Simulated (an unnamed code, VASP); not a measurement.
# Ca2Si in two plane-wave programs, part 2 of 3

Aim: how closely do two programs agree when they are given the same cell, functional and k mesh? The cell is taken from a series of runs on this material, whose earlier steps may have relaxed, scaled, displaced or heated it; both programs get it as it stands.

VASP 6.6.1 and the unnamed code.

So far: Starting point; VASP: zone-centre phonons, LDA.

**2. VASP: zone-centre phonons, LDA (continued)**

Level of this step: LDA; plane waves and PAW (Ca_sv, Si) (VASP).

OUTCAR, selected parts (step 2):

```text
ion  position               nearest neighbor table
   1  0.750  0.750  0.750-   3 3.06   3 3.06   3 3.06   3 3.06
   2  0.250  0.250  0.250-   3 3.06   3 3.06   3 3.06   3 3.06
   3  0.000  0.000  0.000-   1 3.06   2 3.06   1 3.06   1 3.06   1 3.06   2 3.06   2 3.06   2 3.06

  LATTYP: Found a face centered cubic cell.
 ALAT       =     7.0717863446

 Subroutine GETGRP returns: Found 48 space group operations
 (whereof 48 operations were pure point group operations)

The static configuration has the point symmetry O_h .

 Found     29 irreducible k-points:

   k-points           NKPTS =     29   k-points in BZ     NKDIM =     29   number of bands    NBANDS=     18

   dimension x,y,z NGX =    36 NGY =   36 NGZ =   36
   dimension x,y,z NGXF=    72 NGYF=   72 NGZF=   72

   ENCUT  =  500.0 eV  36.75 Ry    6.06 a.u.   9.12  9.12  9.12*2*pi/ulx,y,z

   NELECT =      24.0000    total number of electrons

 k-points in reciprocal lattice and weights: Automatic mesh
   0.00000000  0.00000000  0.00000000       0.002
   0.12500000  0.00000000  0.00000000       0.016
   0.25000000  0.00000000  0.00000000       0.016
   0.37500000  0.00000000  0.00000000       0.016
   0.50000000  0.00000000  0.00000000       0.008
   0.12500000  0.12500000  0.00000000       0.012
   0.25000000  0.12500000  0.00000000       0.047
   0.37500000  0.12500000  0.00000000       0.047
   0.50000000  0.12500000  0.00000000       0.047
[...]
-0.37500000  0.50000000  0.12500000       0.023
  -0.25000000  0.50000000  0.25000000       0.012

 average (electrostatic) potential at core
       1 -46.6691       2 -46.6691       3 -86.7110

  Total       -0.5928437     -0.5928437     -0.5928437      0.0000000     -0.0000000      0.0000000
  in kB      -10.7429467    -10.7429467    -10.7429467      0.0000000     -0.0000000      0.0000000
  external PRESSURE =     -10.7429467 kB  Pullay stress =       0.0000000 kB

  energy-cutoff  :      500.00
  volume of cell :       88.42
      direct lattice vectors                 reciprocal lattice vectors
     0.000000000  3.535893172  3.535893172    -0.141406987  0.141406987  0.141406987
     3.535893172  0.000000000  3.535893172     0.141406987 -0.141406987  0.141406987
     3.535893172  3.535893172  0.000000000     0.141406987  0.141406987 -0.141406987

 POSITION                                       TOTAL-FORCE (eV/Angst)
 -----------------------------------------------------------------------------------
      5.30384      5.30384      5.30384         0.000000      0.000000      0.000000
      1.76795      1.76795      1.76795        -0.000000     -0.000000     -0.000000
      0.00000      0.00000      0.00000        -0.000000      0.000000     -0.000000
 -----------------------------------------------------------------------------------
    total drift:                                0.000000      0.000000      0.000000

 MACROSCOPIC STATIC DIELECTRIC TENSOR (including local field effects in DFT)
 ------------------------------------------------------
          14.406892    -0.000000     0.000000
          -0.000000    14.406892     0.000000
           0.000000     0.000000    14.406892
 ------------------------------------------------------

 PIEZOELECTRIC TENSOR (including local field effects)  for field in x, y, z        (C/m^2)
          XX          YY          ZZ          XY          YZ          ZX
  --------------------------------------------------------------------------------
  x     0.00000     0.00000     0.00000     0.00000     0.00000     0.00000
  y     0.00000     0.00000     0.00000     0.00000     0.00000     0.00000
  z     0.00000     0.00000     0.00000     0.00000     0.00000     0.00000

 BORN EFFECTIVE CHARGES (including local field effects) (in |e|, cummulative output)
 ---------------------------------------------------------------------------------
 ion    1
    1     1.94338     0.00000    -0.00000
    2     0.00000     1.94338     0.00000
    3     0.00000    -0.00000     1.94338
 ion    2
    1     1.94338     0.00000     0.00000
    2    -0.00000     1.94338     0.00000
    3     0.00000     0.00000     1.94338
 ion    3
    1    -3.88676     0.00000    -0.00000
    2     0.00000    -3.88676     0.00000
    3    -0.00000    -0.00000    -3.88676

 Eigenvectors and eigenvalues of the dynamical matrix
 ----------------------------------------------------

   1 f  =    6.555606 THz    41.190090 2PiTHz  218.671493 cm-1    27.111798 meV
             X         Y         Z           dx          dy          dz
      5.303840  5.303840  5.303840     0.001620   -0.000103    0.360192
      1.767947  1.767947  1.767947     0.001620   -0.000103    0.360192
      0.000000  0.000000  0.000000    -0.003869    0.000247   -0.860525

   2 f  =    6.555606 THz    41.190090 2PiTHz  218.671493 cm-1    27.111798 meV
             X         Y         Z           dx          dy          dz
      5.303840  5.303840  5.303840    -0.022938   -0.359464   -0.000000
      1.767947  1.767947  1.767947    -0.022938   -0.359464    0.000000
      0.000000  0.000000  0.000000     0.054801    0.858787    0.000000

   3 f  =    6.555606 THz    41.190090 2PiTHz  218.671493 cm-1    27.111798 meV
             X         Y         Z           dx          dy          dz
      5.303840  5.303840  5.303840     0.359461   -0.022938   -0.001623
      1.767947  1.767947  1.767947     0.359461   -0.022938   -0.001623
      0.000000  0.000000  0.000000    -0.858778    0.054800    0.003877

   4 f  =    5.686336 THz    35.728301 2PiTHz  189.675744 cm-1    23.516784 meV
             X         Y         Z           dx          dy          dz
      5.303840  5.303840  5.303840    -0.023299   -0.665760   -0.237109
      1.767947  1.767947  1.767947     0.023299    0.665760    0.237109
      0.000000  0.000000  0.000000    -0.000000   -0.000000    0.000000

   5 f  =    5.686336 THz    35.728301 2PiTHz  189.675744 cm-1    23.516784 meV
             X         Y         Z           dx          dy          dz
      5.303840  5.303840  5.303840    -0.000000   -0.237238    0.666122
      1.767947  1.767947  1.767947    -0.000000    0.237238   -0.666122
      0.000000  0.000000  0.000000     0.000000    0.000000   -0.000000

   6 f  =    5.686336 THz    35.728301 2PiTHz  189.675744 cm-1    23.516784 meV
             X         Y         Z           dx          dy          dz
      5.303840  5.303840  5.303840    -0.706723    0.021949    0.007817
      1.767947  1.767947  1.767947     0.706723   -0.021949   -0.007817
      0.000000  0.000000  0.000000     0.000000    0.000000    0.000000

   7 f/i=    0.000107 THz     0.000675 2PiTHz    0.003583 cm-1     0.000444 meV
             X         Y         Z           dx          dy          dz
      5.303840  5.303840  5.303840    -0.276237    0.430267    0.329883
      1.767947  1.767947  1.767947    -0.276237    0.430267    0.329883
      0.000000  0.000000  0.000000    -0.231251    0.360196    0.276159

   8 f/i=    0.000107 THz     0.000675 2PiTHz    0.003583 cm-1     0.000444 meV
             X         Y         Z           dx          dy          dz
      5.303840  5.303840  5.303840     0.466524    0.000000    0.390659
      1.767947  1.767947  1.767947     0.466524    0.000000    0.390659
      0.000000  0.000000  0.000000     0.390548    0.000000    0.327038

   9 f/i=    0.000107 THz     0.000675 2PiTHz    0.003583 cm-1     0.000444 meV
             X         Y         Z           dx          dy          dz
      5.303840  5.303840  5.303840    -0.276237   -0.430267    0.329883
      1.767947  1.767947  1.767947    -0.276237   -0.430267    0.329883
      0.000000  0.000000  0.000000    -0.231251   -0.360196    0.276159

 MACROSCOPIC STATIC DIELECTRIC TENSOR IONIC CONTRIBUTION
 ------------------------------------------------------
           8.454109     0.000000     0.000000
           0.000000     8.454109     0.000000
           0.000000     0.000000     8.454109
 ------------------------------------------------------

 ELASTIC MODULI CONTR FROM IONIC RELAXATION (kBar)
 Direction    XX          YY          ZZ          XY          YZ          ZX
 --------------------------------------------------------------------------------
 XX          -0.0000     -0.0000     -0.0000      0.0000      0.0000      0.0000
 YY          -0.0000     -0.0000      0.0000     -0.0000      0.0000      0.0000
 ZZ          -0.0000      0.0000     -0.0000      0.0000      0.0000     -0.0000
 XY           0.0000     -0.0000      0.0000    -19.5425     -0.0000      0.0000
 YZ           0.0000      0.0000      0.0000     -0.0000    -19.5425     -0.0000
 ZX           0.0000      0.0000     -0.0000      0.0000     -0.0000    -19.5425
 --------------------------------------------------------------------------------

 PIEZOELECTRIC TENSOR IONIC CONTR  for field in x, y, z        (C/m^2)
          XX          YY          ZZ          XY          YZ          ZX
  --------------------------------------------------------------------------------
  x    -0.00000     0.00000     0.00000    -0.00000     0.00000    -0.00000
  y    -0.00000     0.00000    -0.00000     0.00000     0.00000    -0.00000
  z    -0.00000    -0.00000     0.00000    -0.00000     0.00000     0.00000
```

With a direct gap this small, the dielectric response converges slowly with the mesh, so tensor and charges are uncertain; a mesh that holds the point of the least gap tends to give too large a tensor.

**Correction: too coarse a k mesh for the dielectric tensor**

The dielectric tensor of VASP's phonon run of Ca2Si at LDA comes from a 8×8×8 mesh. It converges far more slowly with the k mesh than the energy does, because the transitions with the least energy weigh most and often lie in a small part of the zone. VASP doesn't warn of that, so only denser meshes can show it.

The rerun has a denser mesh (without the modes, to save time). Changes to INCAR:

```diff
-IBRION = 8
-KPAR = 2
+KPAR = 8
```

KPOINTS:

```
Automatic mesh
0
Gamma
24 24 24
0 0 0
```

KPAR shares the k points among the ranks. Before and after:

| run | k mesh | ε∞ xx | Born charge xx of the first Ca (e) | Born charge xx of the first Si (e) |
| --- | --- | --- | --- | --- |
| first run | 8×8×8 | 14.407 | 1.943 | -3.887 |
| the same again | 8×8×8 | 14.407 | 1.943 | -3.887 |
| test | 12×12×12 | 13.481 | 1.912 | -3.823 |
| test | 16×16×16 | 13.288 | 1.907 | -3.814 |
| rerun | 24×24×24 | 13.236 | 1.906 | -3.812 |

The last step of the series changes these results by at most 0.052 in ε∞ and 0.002 e, which is about how well the rerun is converged in this setting. The first run was on 2 MPI ranks of Intel Xeon Platinum 8375C at 2.90GHz (Ice Lake), shared host. The new runs used another build of VASP 6.6.1, on 8 MPI ranks of AMD EPYC (Zen 3) in a virtual machine, shared host.

ε∞ xx goes from 14.407 to 13.236 (-8.1 %). These values supersede the first ones. Other numbers and conclusions that rest on the first run may be off too.

(Part 2 of 3 ends here.)

[Lines on the potential files, build, host, timing and source positions are cut from VASP's logs without a mark.]

[Logs are printed without paths, hosts, clocks, repeated set-up lines and the standing remarks that a program may print on its own settings, such as how far it seeks lower states.]

[Hosts, paths, dates, database ids (printed as entryN), source tags and the programs' standing remarks are cut or masked in the printed files.]
